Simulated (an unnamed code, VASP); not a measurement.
**Cross-check of SnO2 between VASP and the unnamed code**

One calculation is typed for both programs; each brings its own data sets. How far apart do they land? The cell is taken from a series of runs on this material, whose earlier steps may have relaxed, scaled, displaced or heated it; both programs get it as it stands. Other levels of theory on this material are compared in a session of their own.

Program: the unnamed code. Level of theory: plane waves, with VASP 6.6.1 beside it; PBE. Results are calculated unless marked as measured.

## (1) The starting structure

The cell holds 3 atoms: 1 Sn and 2 O. Cell: a = 3.008 Å, b = 3.008 Å, c = 28.700 Å, α = 90.0°, β = 90.0°, γ = 120.0°. Vacuum lies along c.

Coordinates:

```cif
data_structure
_symmetry_space_group_name_H-M 'P 1'
_symmetry_Int_Tables_number 1
_cell_length_a 3.0084
_cell_length_b 3.0084
_cell_length_c 28.7000
_cell_angle_alpha 90.000
_cell_angle_beta 90.000
_cell_angle_gamma 120.000
_cell_volume 224.95
loop_
_atom_site_label
_atom_site_type_symbol
_atom_site_fract_x
_atom_site_fract_y
_atom_site_fract_z
_atom_site_occupancy
Sn1 Sn 0.33333 0.66667 0.34843 1
O2 O 0.66667 0.33333 0.39168 1
O3 O 0.66667 0.33333 0.30518 1
```

## (2) the unnamed code: zone-centre phonons, PBE

The unnamed code runs on its PAW soft_1 files.

Second derivatives magnify differences that forces hide, and they need a tight electronic threshold.

Input file input.yaml:

```yaml
crystal:
  lattice:
    - [3.0083832406, 0.0, 0.0]
    - [-1.5041916203, 2.6053363107, 0.0]
    - [0.0, 0.0, 28.7]
  atoms:
    - { symbol: Sn, position: [0.3333333333, 0.6666666667, 0.3484320557] }
    - { symbol: O, position: [0.6666666667, 0.3333333333, 0.3916811968] }
    - { symbol: O, position: [0.6666666667, 0.3333333333, 0.3051829146] }
  periodic: [true, true, false]
kpoints:
  mp_grid: { grid: [12, 12, 1] }
hamiltonian:
  xc: pbe
  pseudopotentials: { kind: paw, paw: { folder: soft_1 } }
scf:
  occupations: { method: fixed }
output:
  eigenvalues: true
phonons:
  method: dfpt
```

Launch:

```
dft run input.yaml --threads 4 --pin off --max-ram 16384MiB --backend cpu --events-out ev --progress --plain --runs-dir out
```

Numbers of over 12 decimals in the logs are rounded to 6 here.

The log of the run:

```text
Warning: crystal.symmetry: narrowed to the stabiliser of the run's FFT grids — unitary ops 12 → 6. A phonons.method: dfpt run fills in the rows of the dynamical matrix that it does not solve by its symmetry operations, which is exact only for operations that map its FFT grids onto themselves: filled in by any other, the frequencies could depend on the order in which like atoms are typed, or, by more than the grids' own error, on where the crystal sits among the grids' points. Excluded: 6 operations. The run can therefore solve more perturbations, solve them on more k-points, or both, and cost more. [rest of the remark cut]
Engine: dft, aarch64-unknown-linux-gnu
Pseudopotentials: kind: paw
Pseudopotential: Sn, paw, valence charge 14, recommended cutoff 420 eV (normal), soft_1/Sn.paw
Pseudopotential: O, paw, valence charge 6, recommended cutoff 420 eV (normal), soft_1/O.paw
Functional definition: PBE
  parameter kappa = 0.804
  parameter beta = 0.066725
  exchange = pbe_x(kappa = kappa, mu = beta*pi^2/3)
  correlation = pbe_c(beta = beta)
Crystal: 3 atoms, lattice volume = 224.946 Å³
Basis set: ecut = 420 eV, 4235 PW (Γ), exchange–correlation on 48×48×384 points (8 copies of the dense FFT grid, shifted against one another)
Bands: 17, of which v1, the nominal top of the filled ones, is band 13 counted from 1 (12 counted from 0)
Symmetry: 12 space group operations
k-points: 43 of 144 (irreducible under 2 space group operations, time reversal used)
Non-local potential: Sn, projectors of the file, l = 0: 2, l = 1: 2, l = 2: 2, l = 3: 1
Non-local potential: O, projectors of the file, l = 0: 2, l = 1: 2, l = 2: 1
PAW form: soft (Blöchl's): semilocal exchange-correlation on the pseudo side does not see the compensation charge
PAW one-centre angular grid: Sn, 590 points (default); XC on 64 Gauss nodes
PAW one-centre angular grid: O, 110 points (default); XC on 64 Gauss nodes
Initial density: superposition of atomic densities (neutral atoms: chi_scale 0, normalization atom)
Initial wavefunctions: pseudopotential atomic-orbital guess
Functional: x = pbe(κ = 0.804, μ = 0.219515), c = pbe(β = 0.066725)
SCF iter   1: F=—  HF=-7159.920402 eV  |F-HF|=—  |Δ(HF+E_count)|=         —  Δρ=6.40e-2  dr2=1.09e1  ethr=3.10e-3  ⟨swp⟩=7.2  Hψ=4449  notcnv=0  defer=85
preconditioner: auto → none  [insulator: Δε(μ)=2.797 eV  Ē_g=19.110 eV  n_scr=16 (ndim 8)  ℏωp=12.6 eV  f_vac=0.799  ε∞_Penn≈1.4]
SCF iter   2: F=—  HF=-7158.373368 eV  |F-HF|=—  |Δ(HF+E_count)|=    1.55e0  Δρ=5.21e-2  dr2=5.05e0  ethr=3.10e-3  ⟨swp⟩=5.8  Hψ=3067  notcnv=0  defer=83
SCF iter   3: F=—  HF=-7157.061775 eV  |F-HF|=—  |Δ(HF+E_count)|=    1.31e0  Δρ=1.02e-2  dr2=1.09e-1  ethr=3.10e-3  ⟨swp⟩=5.1  Hψ=2522  notcnv=0  defer=83
SCF iter   4: F=—  HF=-7157.054526 eV  |F-HF|=—  |Δ(HF+E_count)|=   7.25e-3  Δρ=1.66e-3  dr2=1.19e-2  ethr=4.21e-4  ⟨swp⟩=3.4  Hψ=1934  notcnv=0  defer=86
SCF iter   5: F=—  HF=-7157.050132 eV  |F-HF|=—  |Δ(HF+E_count)|=   4.39e-3  Δρ=5.37e-4  dr2=4.91e-4  ethr=4.56e-5  ⟨swp⟩=3.8  Hψ=1682  notcnv=0  defer=86
SCF iter   6: F=—  HF=-7157.050030 eV  |F-HF|=—  |Δ(HF+E_count)|=   1.02e-4  Δρ=2.22e-4  dr2=6.70e-5  ethr=1.89e-6  ⟨swp⟩=3.5  Hψ=1930  notcnv=0  defer=86
SCF iter   7: F=—  HF=-7157.050019 eV  |F-HF|=—  |Δ(HF+E_count)|=   1.12e-5  Δρ=5.95e-5  dr2=4.89e-6  ethr=2.58e-7  ⟨swp⟩=3.1  Hψ=1324  notcnv=0  defer=86
SCF iter   8: F=—  HF=-7157.050023 eV  |F-HF|=—  |Δ(HF+E_count)|=   3.54e-6  Δρ=7.70e-6  dr2=8.83e-8  ethr=1.88e-8  ⟨swp⟩=3.0  Hψ=1517  notcnv=0  defer=84
SCF iter   9: F=—  HF=-7157.050074 eV  |F-HF|=—  |Δ(HF+E_count)|=   5.14e-5  Δρ=7.01e-7  dr2=9.19e-10  ethr=3.40e-10  ⟨swp⟩=3.9  Hψ=1814  notcnv=0  defer=84
SCF iter  10: F=-7157.050074 eV  HF=-7157.050074 eV  |F-HF|=1.05e-10  |Δ(HF+E_count)|=  1.41e-10  Δρ=2.12e-7  dr2=8.14e-11  ethr=1.00e-12  ⟨swp⟩=25.3  Hψ=9827  notcnv=0
SCF 1 converged in 10 iterations: F = -7157.050074 eV  dr2 = 8.14e-11
  greatest PAW one-centre occupation: 0.995 electrons in one spin orbital (limit 2), on the Sn atom at site 0 (counted from 0), in its partial waves of l = 2
DFPT response loops at Γ: preconditioner auto → none (the input reference at scf.mixing.eps_inf says where Resta's filter doesn't serve); β = 0.50; Broyden in place of MSR1
SCF converged after 10 iterations
Free energy (F): -7157.050074 eV
Harris-Foulkes:  -7157.050074 eV  (|F-HF|=1.05e-10)
Internal energy: -7157.050074 eV  (E = F + TS)
E sigma→0 (E₀):  -7157.050074 eV
Fermi energy:    -8.675904 eV
--- Per-component energies (eV) ---
  E_band       = -529.712216
  E_kinetic    = 506.731708
  E_local      = -48779.832074  (includes V_loc(G=0)·N_el)
  E_nonlocal   = 249.987643
  E_hartree    = 24084.752796
  E_xc         = -268.505478
  E_vxc        = -262.579067  (∫ρ·V_xc dr)
  E_paw        = -4697.333109  (= ΣΔE_a)
  E_vpaw       = -413.528736  (= ΣTr[D̂ρ^β])
  E_aug_tail   = 0.001750  (compensation charges beyond the density's cutoff)
  E_ewald      = 21747.146689
  E_smearing   = -0.000000  (= −TS)
  E_closure    = -0.000000  (closes the sum)
  Σ components = -7157.050074   (vs F -7157.050074, Δ=0.00e0)
--- Band table (eV; the first three rows and the last of 43) ---
  k-point 0: bands = [... 9 lower, -9.7864, -9.4914, -9.3072, -9.3072, -7.6244, -2.3297, -0.3224, -0.0801]
  k-point 1: bands = [... 9 lower, -9.8865, -9.6106, -9.4287, -9.3203, -7.1920, -1.9761, -0.1897, 0.0760]
  k-point 2: bands = [... 9 lower, -10.2900, -10.1536, -9.3552, -9.3064, -6.4038, -1.1113 (-1.1113°), 0.1113, 0.5423]
  k-point 42: bands = [... 9 lower, -11.9710, -11.7398, -10.1418, -8.7594, -4.2780, -2.8082, 1.3359, 2.1357]
  ° read free of the cell's end (the report's vacuum.weakly_bound_levels)
--- Phonons (Γ-DFPT): 6 representative perturbations + reference, on 43 of 144 k-points (Σ response iterations 26) ---
  ASR residual: 4.301e-4 → 0.000e0 eV/Å²; symmetrization residual: 1.048e-5 eV/Å²
  The last average, over the group as it would stand without the narrowing to the FFT grids, took up to 7.801e-7 eV/Å² of the zone centre's force constants
  ASR residual per site (eV/Å²): 4.30e-4 2.87e-4 2.94e-4
  Γ frequencies (cm⁻¹): 0.00 0.00 0.00 149.63 149.63 361.54 361.54 556.57 626.61
  non-analytic LO–TO correction: not included (Born effective charges unavailable; polar crystals: no LO–TO splitting at Γ)
```

It took 32 s on 4 threads of Arm Neoverse V1, shared host; peak memory 0.93 GiB.

Reading the cycles: dr2 is the Hartree energy of the density residual (eV), the measure of convergence; HF is the Harris–Foulkes estimate of the energy, which meets the free energy F at convergence.

[end of part 1 of 2]

[Lines on the potential files, build, host, timing and source positions are cut from VASP's logs without a mark.]

[Logs are printed without paths, hosts, clocks, repeated set-up lines and the standing remarks that a program may print on its own settings, such as how far it seeks lower states.]

[Hosts, paths, dates, database ids (printed as entryN), source tags and the programs' standing remarks are cut or masked in the printed files.]

[VASP runs that did not converge can be left out without a line of their own.]
